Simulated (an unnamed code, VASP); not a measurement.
## Cross-check of Te2Mo between VASP and the unnamed code

Wanted: the spread between two codes on one cell, functional and k mesh. The cell is taken from a series of runs on this material, whose earlier steps may have relaxed, scaled, displaced or heated it; both programs get it as it stands.

Method: plane waves, with VASP 6.6.1 beside it; PBEsol, in the unnamed code.

## (1) The structure

The cell holds 3 atoms: 1 Mo and 2 Te. Its edges and angles: a = 3.666 Å, b = 3.535 Å, c = 31.000 Å, α = 90.0°, β = 90.0°, γ = 121.2°. Vacuum lies along c.

Structure file:

```xyz
3
Lattice="3.6655 0.0000 0.0000 -1.8328 3.0233 0.0000 0.0000 0.0000 31.0000" Properties=species:S:1:pos:R:3
Mo    0.0000    1.9989   10.0000
Te    1.8328    1.0160   11.7700
Te    1.8328    1.0160    8.2300
```

## (2) VASP: zone-centre phonons, PBEsol, pair 1

Second derivatives magnify differences that forces hide, and they need a tight electronic threshold.

Lines of VASP's logs that name or quote its potential files are left out.

The input, INCAR:

```
SYSTEM = Te2Mo
PREC = Accurate
ENCUT = 500
EDIFF = 1E-08
NELM = 120
ISMEAR = 0
SIGMA = 0.01
LREAL = .FALSE.
ALGO = Normal
GGA = PS
NBANDS = 19
LASPH = .TRUE.
LORBIT = 11
LWAVE = .FALSE.
LCHARG = .FALSE.
ISIF = 2
LDIPOL = .TRUE.
IDIPOL = 3
DIPOL = 0.5 0.5 0.323
LVHAR = .TRUE.
IBRION = 8
GGA_COMPAT = .FALSE.
EFERMI = MIDGAP
NELMDL = -8
KPAR = 2
```

The input, POSCAR:

```
Te2Mo
1.0
    3.6655248918      0.0000000000      0.0000000000
   -1.8327624459      3.0232739756      0.0000000000
    0.0000000000      0.0000000000     31.0000000000
Mo Te
1 2
Direct
    0.3305912049      0.6611824099      0.3225806452
    0.6680377309      0.3360754618      0.3796762793
    0.6680377309      0.3360754618      0.2654850111
```

The input, KPOINTS:

```
Automatic mesh
0
Gamma
9 9 1
0 0 0
```

Potentials, in the order of the species: Mo_sv and Te (PBE family, release 64).

On the command line:

```
$ mpirun -np 2 vasp_std
```

Numbers of over 12 decimals in the logs are rounded to 6 here.

Log:

```text
[banner, memory and clock lines left out]
running    2 mpi-ranks, on    1 nodes
 distrk:  each k-point on    1 cores,    2 groups
 distr:  one band on    1 cores,    1 groups

 POSCAR found type information on POSCAR MoTe
 POSCAR found :  2 types and       3 ions
|                                                                             |
|               ----> ADVICE to this user running VASP <----                  |
|                                                                             |
|     You enforced a specific xc type in the INCAR file but a different       |
|     [... a line on the potential file left out ...]
|     I HOPE YOU KNOW WHAT YOU ARE DOING!                                     |
|                                                                             |

 LDA part: xc-table for (Slater+PW92), standard interpolation
 POSCAR, INCAR and KPOINTS ok, starting setup
 FFT: planning ... GRIDC
 FFT: planning ... GRID_SOFT
 FFT: planning ... GRID
 WAVECAR not read
 entering main loop
       N       E                     dE             d eps       ncg     rms          rms(c)
DAV:   1     0.127092396254E+03    0.12709E+03   -0.11744E+04  1350   0.951E+02
DAV:   2    -0.879081593148E+01   -0.13588E+03   -0.13362E+03  1327   0.187E+02
DAV:   3    -0.200860090747E+02   -0.11295E+02   -0.11212E+02  1378   0.470E+01
DAV:   4    -0.203228726212E+02   -0.23686E+00   -0.23611E+00  1357   0.700E+00
DAV:   5    -0.203257874561E+02   -0.29148E-02   -0.29140E-02  1291   0.872E-01
DAV:   6    -0.203258531546E+02   -0.65699E-04   -0.65698E-04  1409   0.108E-01
DAV:   7    -0.203258539536E+02   -0.79897E-06   -0.79865E-06  1298   0.125E-02
DAV:   8    -0.203258539772E+02   -0.23625E-07   -0.23384E-07  1415   0.159E-03    0.156E+01
DAV:   9    -0.198821994979E+02    0.44365E+00   -0.55546E+00   970   0.133E+01    0.640E+00
DAV:  10    -0.198372011583E+02    0.44998E-01   -0.53221E+00  1001   0.112E+01    0.477E+00
DAV:  11    -0.195537540366E+02    0.28345E+00   -0.13061E+00   998   0.601E+00    0.139E+00
DAV:  12    -0.195551650411E+02   -0.14110E-02   -0.11365E-01  1174   0.182E+00    0.851E-01
DAV:  13    -0.195490845693E+02    0.60805E-02   -0.29188E-02  1053   0.990E-01    0.225E-01
DAV:  14    -0.195490213545E+02    0.63215E-04   -0.95530E-04  1240   0.187E-01    0.103E-01
[...]
DAV:  24    -0.195497417292E+02   -0.26013E-05   -0.39658E-08  1014   0.661E-04    0.482E-04
DAV:  25    -0.195497434075E+02   -0.16784E-05   -0.22049E-08   901   0.541E-04    0.345E-04
DAV:  26    -0.195497443607E+02   -0.95313E-06   -0.75716E-09   830   0.227E-04    0.241E-04
DAV:  27    -0.195497445673E+02   -0.20661E-06    0.24291E-09   857   0.862E-05    0.165E-04
DAV:  28    -0.195497447296E+02   -0.16234E-06    0.15667E-09   789   0.175E-04    0.896E-05
DAV:  29    -0.195497447532E+02   -0.23566E-07    0.29738E-09   667   0.393E-05    0.597E-05
DAV:  30    -0.195497447694E+02   -0.16169E-07    0.29411E-09   633   0.332E-05    0.138E-05
DAV:  31    -0.195497447715E+02   -0.21746E-08    0.30359E-09   607   0.152E-05
   1 F= -.19549745E+02 E0= -.19549745E+02  d E =0.000000E+00
 Linear response reoptimize wavefunctions to high precision
DAV:   1    -0.195497447732E+02   -0.17239E-08    0.30414E-09   609   0.101E-05
DAV:   2    -0.195497447733E+02   -0.90949E-11    0.30437E-09   619   0.384E-06
DAV:   3    -0.195497447732E+02    0.61846E-10    0.30473E-09   598   0.196E-06
 Linear response DOF=           6
 Linear response progress:
  Degree of freedom:   1/  6
       N       E                     dE             d eps       ncg     rms          rms(c)
RMM:   1    -0.785483721500E+00   -0.78548E+00    0.41762E+00  1674   0.207E+01
RMM:   2    -0.584265337375E+00    0.20122E+00   -0.30185E-01  2373   0.361E+00    0.128E-01
RMM:   3    -0.584683177783E+00   -0.41784E-03   -0.60754E-03  2912   0.503E-01    0.669E-02
RMM:   4    -0.584027653829E+00    0.65552E-03   -0.39745E-04  3329   0.137E-01    0.255E-02
RMM:   5    -0.583889446892E+00    0.13821E-03   -0.63361E-05  3400   0.414E-02    0.474E-03
[...]
N       E                     dE             d eps       ncg     rms          rms(c)
RMM:   1    -0.778038414192E+00   -0.77804E+00    0.42816E+00  1033   0.208E+01
RMM:   2    -0.578205289595E+00    0.19983E+00   -0.30576E-01  1436   0.363E+00    0.134E-01
RMM:   3    -0.578702141636E+00   -0.49685E-03   -0.71387E-03  1806   0.544E-01    0.678E-02
RMM:   4    -0.578053319118E+00    0.64882E-03   -0.54468E-04  2044   0.143E-01    0.308E-02
RMM:   5    -0.577896714644E+00    0.15660E-03   -0.11831E-04  1965   0.523E-02    0.178E-02
RMM:   6    -0.577886157371E+00    0.10557E-04   -0.30443E-05  1867   0.261E-02    0.410E-03
RMM:   7    -0.577931051086E+00   -0.44894E-04   -0.84072E-06  1968   0.104E-02    0.152E-03
RMM:   8    -0.577937702255E+00   -0.66512E-05    0.12259E-06  2176   0.352E-03    0.109E-03
RMM:   9    -0.577939191491E+00   -0.14892E-05   -0.10097E-06  1996   0.171E-03    0.200E-04
RMM:  10    -0.577940441664E+00   -0.12502E-05   -0.54393E-07  2145   0.846E-04    0.113E-04
RMM:  11    -0.577941007204E+00   -0.56554E-06   -0.25835E-07  2111   0.473E-04    0.921E-05
RMM:  12    -0.577941668706E+00   -0.66150E-06   -0.38931E-07  1952   0.309E-04    0.517E-05
RMM:  13    -0.577941536587E+00    0.13212E-06   -0.51327E-07  1998   0.186E-04    0.171E-05
[...]
RMM:   9    -0.688510689722E+00   -0.11760E-03   -0.40038E-06  1696   0.799E-03    0.337E-03
RMM:  10    -0.688615898718E+00   -0.10521E-03   -0.69972E-06  1680   0.680E-03    0.308E-03
RMM:  11    -0.688618451624E+00   -0.25529E-05   -0.45361E-07  1907   0.211E-03    0.119E-03
RMM:  12    -0.688661500486E+00   -0.43049E-04   -0.34928E-06  1685   0.385E-03    0.998E-04
RMM:  13    -0.688671716012E+00   -0.10216E-04   -0.14727E-06  1836   0.168E-03    0.834E-04
RMM:  14    -0.688679260917E+00   -0.75449E-05   -0.12906E-06  1845   0.158E-03    0.262E-04
[...]
RMM:  21    -0.688663163548E+00    0.51672E-07    0.27852E-08  1835   0.694E-05    0.429E-06
RMM:  22    -0.688663217399E+00   -0.53851E-07   -0.15977E-07  1865   0.575E-05    0.356E-06
RMM:  23    -0.688663385022E+00   -0.16762E-06    0.26813E-08  1714   0.572E-05    0.982E-07
RMM:  24    -0.688663450535E+00   -0.65513E-07   -0.25520E-07  1626   0.540E-05    0.122E-06
RMM:  25    -0.688663530031E+00   -0.79496E-07   -0.18580E-08  1462   0.538E-05    0.532E-07
RMM:  26    -0.688663624631E+00   -0.94600E-07    0.45163E-08  1568   0.540E-05    0.421E-07
RMM:  27    -0.688663638494E+00   -0.13863E-07   -0.52182E-08  1161   0.529E-05    0.465E-07
RMM:  28    -0.688663644282E+00   -0.57882E-08   -0.37522E-08  1074   0.529E-05    0.348E-07
 first order change of Fermi-energy  -0.62349E-01
 force on displaced ion       1 direction 3 :  -0.000  -0.002 -47.246
 Linear response progress:
  Degree of freedom:   4/  6
       N       E                     dE             d eps       ncg     rms          rms(c)
RMM:   1    -0.419955294722E-01   -0.41996E-01   -0.28167E-03  3866   0.960E-01
RMM:   2    -0.385719641644E-01    0.34236E-02   -0.42868E-03  2649   0.313E-01    0.767E-02
RMM:   3    -0.386224907944E-01   -0.50527E-04   -0.27553E-04  2675   0.813E-02    0.446E-02
RMM:   4    -0.386251148857E-01   -0.26241E-05   -0.18416E-05  2747   0.247E-02    0.279E-02
RMM:   5    -0.386335303656E-01   -0.84155E-05   -0.69331E-06  2613   0.171E-02    0.302E-03
RMM:   6    -0.386263607879E-01    0.71696E-05   -0.40669E-07  2860   0.430E-03    0.855E-04
RMM:   7    -0.386235193253E-01    0.28415E-05   -0.32179E-08  2852   0.107E-03    0.654E-04
RMM:   8    -0.386230344162E-01    0.48491E-06   -0.35956E-08  2743   0.372E-04    0.310E-04
RMM:   9    -0.386228517623E-01    0.18265E-06   -0.26403E-08  2669   0.218E-04    0.785E-05
RMM:  10    -0.386228009781E-01    0.50784E-07   -0.38563E-08  3053   0.833E-05    0.274E-05
RMM:  11    -0.386227822168E-01    0.18761E-07   -0.15674E-08  2842   0.364E-05    0.994E-06
RMM:  12    -0.386227742540E-01    0.79628E-08   -0.76264E-08  3004   0.267E-05    0.245E-06
 first order change of Fermi-energy  -0.38694E-03
 force on displaced ion       2 direction 1 :  -6.595  -0.001  -0.000
 Linear response progress:
  Degree of freedom:   5/  6
       N       E                     dE             d eps       ncg     rms          rms(c)
RMM:   1    -0.408234252044E-01   -0.40823E-01   -0.69073E-03  2338   0.947E-01
RMM:   2    -0.373847886581E-01    0.34386E-02   -0.42641E-03  1617   0.309E-01    0.767E-02
RMM:   3    -0.374275110144E-01   -0.42722E-04   -0.27097E-04  1621   0.787E-02    0.439E-02
RMM:   4    -0.374272264943E-01    0.28452E-06   -0.18716E-05  1657   0.246E-02    0.271E-02
RMM:   5    -0.374309412366E-01   -0.37147E-05   -0.58539E-06  1492   0.195E-02    0.105E-02
RMM:   6    -0.374283848116E-01    0.25564E-05   -0.47994E-06  1488   0.113E-02    0.219E-03
RMM:   7    -0.374218601005E-01    0.65247E-05   -0.46331E-07  1732   0.330E-03    0.744E-04
RMM:   8    -0.374204593093E-01    0.14008E-05   -0.37040E-08  1754   0.653E-04    0.604E-04
RMM:   9    -0.374202744811E-01    0.18483E-06    0.20241E-08  1666   0.241E-04    0.146E-04
RMM:  10    -0.374200769212E-01    0.19756E-06    0.15184E-08  1795   0.103E-04    0.151E-05
RMM:  11    -0.374200519337E-01    0.24987E-07   -0.31824E-10  1717   0.388E-05    0.914E-06
RMM:  12    -0.374200397764E-01    0.12157E-07   -0.12616E-08  1628   0.323E-05    0.452E-06
RMM:  13    -0.374200319981E-01    0.77783E-08    0.20181E-09  1703   0.255E-05    0.199E-06
 first order change of Fermi-energy   0.24622E-01
 force on displaced ion       2 direction 2 :  -0.000  -6.823  -0.506
 Linear response progress:
  Degree of freedom:   6/  6
       N       E                     dE             d eps       ncg     rms          rms(c)
RMM:   1    -0.113439286610E+00   -0.11344E+00   -0.26727E-02  2466   0.159E+00
RMM:   2    -0.834127315829E-01    0.30027E-01   -0.13013E-02  1629   0.538E-01    0.318E-01
RMM:   3    -0.786362541902E-01    0.47765E-02   -0.18929E-02  1611   0.415E-01    0.213E-01
[... 3 lines left out ...]
RMM:   7    -0.774722908950E-01   -0.93493E-04   -0.22822E-05  1550   0.243E-02    0.132E-02
RMM:   8    -0.775553405667E-01   -0.83050E-04   -0.56559E-06  1682   0.107E-02    0.241E-03
RMM:   9    -0.775975060608E-01   -0.42165E-04   -0.10642E-06  1632   0.328E-03    0.140E-03
RMM:  10    -0.776357048131E-01   -0.38199E-04   -0.94898E-07  1560   0.275E-03    0.805E-04
RMM:  11    -0.776549918280E-01   -0.19287E-04   -0.45263E-07  1580   0.163E-03    0.552E-04
RMM:  12    -0.776784689482E-01   -0.23477E-04   -0.55553E-07  1641   0.147E-03    0.282E-04
RMM:  13    -0.776794654004E-01   -0.99645E-06   -0.28113E-07  1718   0.963E-04    0.197E-04
RMM:  14    -0.776813153700E-01   -0.18500E-05   -0.15077E-07  1718   0.585E-04    0.154E-04
RMM:  15    -0.776804532489E-01    0.86212E-06   -0.39579E-07  1729   0.315E-04    0.752E-05
RMM:  16    -0.776789415024E-01    0.15117E-05   -0.75067E-08  1742   0.285E-04    0.637E-05
RMM:  17    -0.776781221301E-01    0.81937E-06   -0.22142E-07  1743   0.133E-04    0.437E-05
RMM:  18    -0.776774959679E-01    0.62616E-06    0.21214E-08  1701   0.807E-05    0.229E-05
RMM:  19    -0.776773037605E-01    0.19221E-06   -0.73285E-08  1722   0.508E-05    0.996E-06
RMM:  20    -0.776771748211E-01    0.12894E-06   -0.34462E-08  1711   0.446E-05    0.433E-06
RMM:  21    -0.776771827071E-01   -0.78860E-08   -0.27970E-08  1567   0.337E-05    0.355E-06
 first order change of Fermi-energy   0.13002E+01
 force on displaced ion       2 direction 3 :  -0.000  -0.500  -7.058
 Linear response finished
```

Parts of OUTCAR (step 2):

```text
ion  position               nearest neighbor table
   1  0.331  0.661  0.323-   2 2.70   3 2.70   2 2.73   3 2.73   2 2.73   3 2.73
   2  0.668  0.336  0.380-   1 2.70   1 2.73   1 2.73   3 3.54
   3  0.668  0.336  0.265-   1 2.70   1 2.73   1 2.73   2 3.54

  LATTYP: Found a base centered orthorhombic cell.
 ALAT       =     3.6655248918
 B/A-ratio  =     1.6495721976
 C/A-ratio  =     8.4571789621

 Subroutine GETGRP returns: Found  4 space group operations
 (whereof  2 operations were pure point group operations)

The static configuration has the point symmetry C_1h.
 The point group associated with its full space group is C_2v.

 Found     25 irreducible k-points:

   k-points           NKPTS =     25   k-points in BZ     NKDIM =     25   number of bands    NBANDS=     19

   dimension x,y,z NGX =    28 NGY =   28 NGZ =  240
   dimension x,y,z NGXF=    56 NGYF=   56 NGZF=  480

   ENCUT  =  500.0 eV  36.75 Ry    6.06 a.u.   6.68  6.45 56.52*2*pi/ulx,y,z

   NELECT =      26.0000    total number of electrons

 k-points in reciprocal lattice and weights: Automatic mesh
   0.00000000  0.00000000  0.00000000       0.012
   0.11111111  0.00000000  0.00000000       0.049
   0.22222222 -0.00000000  0.00000000       0.049
   0.33333333  0.00000000  0.00000000       0.049
   0.44444444 -0.00000000  0.00000000       0.049
   0.00000000  0.11111111  0.00000000       0.025
   0.11111111  0.11111111  0.00000000       0.049
   0.22222222  0.11111111  0.00000000       0.049
   0.33333333  0.11111111  0.00000000       0.049
[...]
0.00000000  0.44444444  0.00000000       0.025
   0.11111111  0.44444444  0.00000000       0.025

 dipolmoment           0.000000      0.000000      0.000000 electrons x Angstroem

 average (electrostatic) potential at core
       1 -83.3745       2 -96.0227       3 -96.0227

  Total       -2.4852320     -0.7019496      0.1016286      0.0000000      0.0000000      0.0000000
  in kB      -11.5904992     -3.2737170      0.4739704      0.0000000      0.0000000      0.0000000
  external PRESSURE =      -4.7967486 kB  Pullay stress =       0.0000000 kB

  energy-cutoff  :      500.00
  volume of cell :      343.54
      direct lattice vectors                 reciprocal lattice vectors
     3.665524892  0.000000000  0.000000000     0.272812225  0.165383622  0.000000000
    -1.832762446  3.023273976  0.000000000     0.000000000  0.330767244  0.000000000
     0.000000000  0.000000000 31.000000000     0.000000000  0.000000000  0.032258065

 POSITION                                       TOTAL-FORCE (eV/Angst)
 -----------------------------------------------------------------------------------
     -0.00000      1.99894     10.00000         0.000000     -0.002177     -0.000000
      1.83276      1.01605     11.76996        -0.000000      0.001088      0.031108
      1.83276      1.01605      8.23004        -0.000000      0.001088     -0.031108
 -----------------------------------------------------------------------------------
    total drift:                                0.000000     -0.000149     -0.000005

 Eigenvectors and eigenvalues of the dynamical matrix
 ----------------------------------------------------

   1 f  =   11.436670 THz    71.858715 2PiTHz  381.486236 cm-1    47.298244 meV
             X         Y         Z           dx          dy          dz
     -0.000000  1.998936 10.000000     0.000000    0.000000    0.962280
      1.832762  1.016048 11.769965    -0.000000   -0.011626   -0.192026
      1.832762  1.016048  8.230035    -0.000000    0.011626   -0.192026

   2 f  =    7.104216 THz    44.637107 2PiTHz  236.971148 cm-1    29.380665 meV
             X         Y         Z           dx          dy          dz
     -0.000000  1.998936 10.000000     0.000000    0.850209   -0.000000
      1.832762  1.016048 11.769965    -0.000000   -0.368782   -0.050715
      1.832762  1.016048  8.230035    -0.000000   -0.368782    0.050715

   3 f  =    6.919626 THz    43.477294 2PiTHz  230.813889 cm-1    28.617262 meV
             X         Y         Z           dx          dy          dz
     -0.000000  1.998936 10.000000    -0.852300    0.000000    0.000000
      1.832762  1.016048 11.769965     0.369855   -0.000000    0.000000
      1.832762  1.016048  8.230035     0.369855   -0.000000   -0.000000

   4 f  =    5.188223 THz    32.598564 2PiTHz  173.060476 cm-1    21.456755 meV
             X         Y         Z           dx          dy          dz
     -0.000000  1.998936 10.000000     0.000000    0.061250   -0.000000
      1.832762  1.016048 11.769965    -0.000000   -0.026386    0.705286
      1.832762  1.016048  8.230035     0.000000   -0.026386   -0.705286

   5 f  =    3.514634 THz    22.083097 2PiTHz  117.235574 cm-1    14.535352 meV
             X         Y         Z           dx          dy          dz
     -0.000000  1.998936 10.000000    -0.000000    0.000000   -0.022161
      1.832762  1.016048 11.769965     0.000000   -0.706818   -0.012732
      1.832762  1.016048  8.230035    -0.000000    0.706818   -0.012732

   6 f  =    3.487745 THz    21.914145 2PiTHz  116.338635 cm-1    14.424146 meV
             X         Y         Z           dx          dy          dz
     -0.000000  1.998936 10.000000    -0.000000    0.000000    0.000000
      1.832762  1.016048 11.769965     0.707107    0.000000    0.000000
      1.832762  1.016048  8.230035    -0.707107   -0.000000   -0.000000

   7 f/i=    0.001795 THz     0.011276 2PiTHz    0.059864 cm-1     0.007422 meV
             X         Y         Z           dx          dy          dz
     -0.000000  1.998936 10.000000    -0.000000    0.522870   -0.000000
      1.832762  1.016048 11.769965    -0.000000    0.602747   -0.000154
      1.832762  1.016048  8.230035    -0.000000    0.602747    0.000154

   8 f/i=    0.002801 THz     0.017601 2PiTHz    0.093440 cm-1     0.011585 meV
             X         Y         Z           dx          dy          dz
     -0.000000  1.998936 10.000000     0.523054    0.000000    0.000000
      1.832762  1.016048 11.769965     0.602667    0.000000   -0.000000
      1.832762  1.016048  8.230035     0.602667    0.000000    0.000000

   9 f/i=    3.228740 THz    20.286769 2PiTHz  107.699160 cm-1    13.352988 meV
             X         Y         Z           dx          dy          dz
     -0.000000  1.998936 10.000000    -0.000000    0.000000    0.271158
      1.832762  1.016048 11.769965    -0.000000   -0.016508    0.680415
      1.832762  1.016048  8.230035    -0.000000    0.016508    0.680415

 ELASTIC MODULI CONTR FROM IONIC RELAXATION (kBar)
 Direction    XX          YY          ZZ          XY          YZ          ZX
 --------------------------------------------------------------------------------
 XX         -74.8232    -34.3046   -153.7089      0.0000      0.0000      0.0000
 YY         -34.3046    -67.0360   -138.5743     -0.0000      0.0000      0.0000
 ZZ        -153.7089   -138.5743   -406.1574      0.0000      0.0000      0.0000
 XY           0.0000     -0.0000      0.0000     -9.2540      0.0000      0.0000
 YZ           0.0000      0.0000      0.0000      0.0000   -204.8933      0.0000
 ZX           0.0000      0.0000      0.0000     -0.0000      0.0000   -154.1172
 --------------------------------------------------------------------------------

 vacuum level on the upper side and lower side of the slab         2.805         2.805
```

This run has no spin polarisation, so a moment on Mo, if there is one, isn't seen. The gap is read on the k-mesh alone, so it is an upper bound where the band edges lie off the mesh. Energies printed during the response cycles are not total energies of the cell. The PAW data sets were made with PBE, which is usual practice but a small mismatch for other functionals.

## Correction: the dipole correction in a response run

The input of VASP's phonon run in step 2 combines linear response (IBRION = 8) with the dipole correction (LDIPOL). VASP doesn't warn of that, but in this version the combination can spoil the modes that move atoms along the normal. The modes show it: a free slab can be moved in any direction at no cost, so three of them must be zero, yet only two lie within 10 cm⁻¹ of zero.

The rerun leaves the dipole correction out. Changes to INCAR:

```diff
-LDIPOL = .TRUE.
-IDIPOL = 3
-DIPOL = 0.5 0.5 0.323
-LVHAR = .TRUE.
-KPAR = 2
+KPAR = 8
```

KPAR shares the k points among the ranks. The runs of the test:

| run | LDIPOL |
| --- | --- |
| first run | on |
| rerun | off |
| finite displacements | on |

The modes in cm⁻¹, with imaginary ones negative and each column sorted, so that a row need not be the same vibration throughout:

| no. | first run | rerun | finite displacements |
| --- | --- | --- | --- |
| 1 | -107.7 | -0.1 | -0.1 |
| 2 | -0.1 | -0.1 | 0.0 |
| 3 | -0.1 | -0.1 | 0.0 |
| 4 | 116.3 | 116.3 | 116.3 |
| 5 | 117.2 | 117.0 | 117.0 |
| 6 | 173.1 | 173.1 | 173.1 |
| 7 | 230.8 | 230.8 | 230.8 |
| 8 | 237.0 | 237.0 | 237.0 |
| 9 | 381.5 | 291.6 | 291.7 |

Finite displacements (IBRION = 6) are an independent check, and do work with the dipole correction. Row by row, the rerun and that check differ by at most 0.2 cm⁻¹. The first run was on 2 MPI ranks of Intel Xeon Platinum 8488C (Sapphire Rapids), shared host. The new runs used another build of VASP 6.6.1, on 8 MPI ranks of AMD EPYC (Zen 3) in a virtual machine, shared host.

Row by row, the first run and the rerun differ most at no. 1 (-107.7 against -0.1 cm⁻¹) and no. 9 (381.5 against 291.6 cm⁻¹). The new values replace the first ones. The other numbers above are still those of the first settings.

[end of part 1 of 3]

[Lines on the potential files, build, host, timing and source positions are cut from VASP's logs without a mark.]

[Logs are printed without paths, hosts, clocks, repeated set-up lines and the standing remarks that a program may print on its own settings, such as how far it seeks lower states.]

[Hosts, paths, dates, database ids (printed as entryN), source tags and the programs' standing remarks are cut or masked in the printed files.]

[VASP runs that did not converge can be left out without a line of their own.]
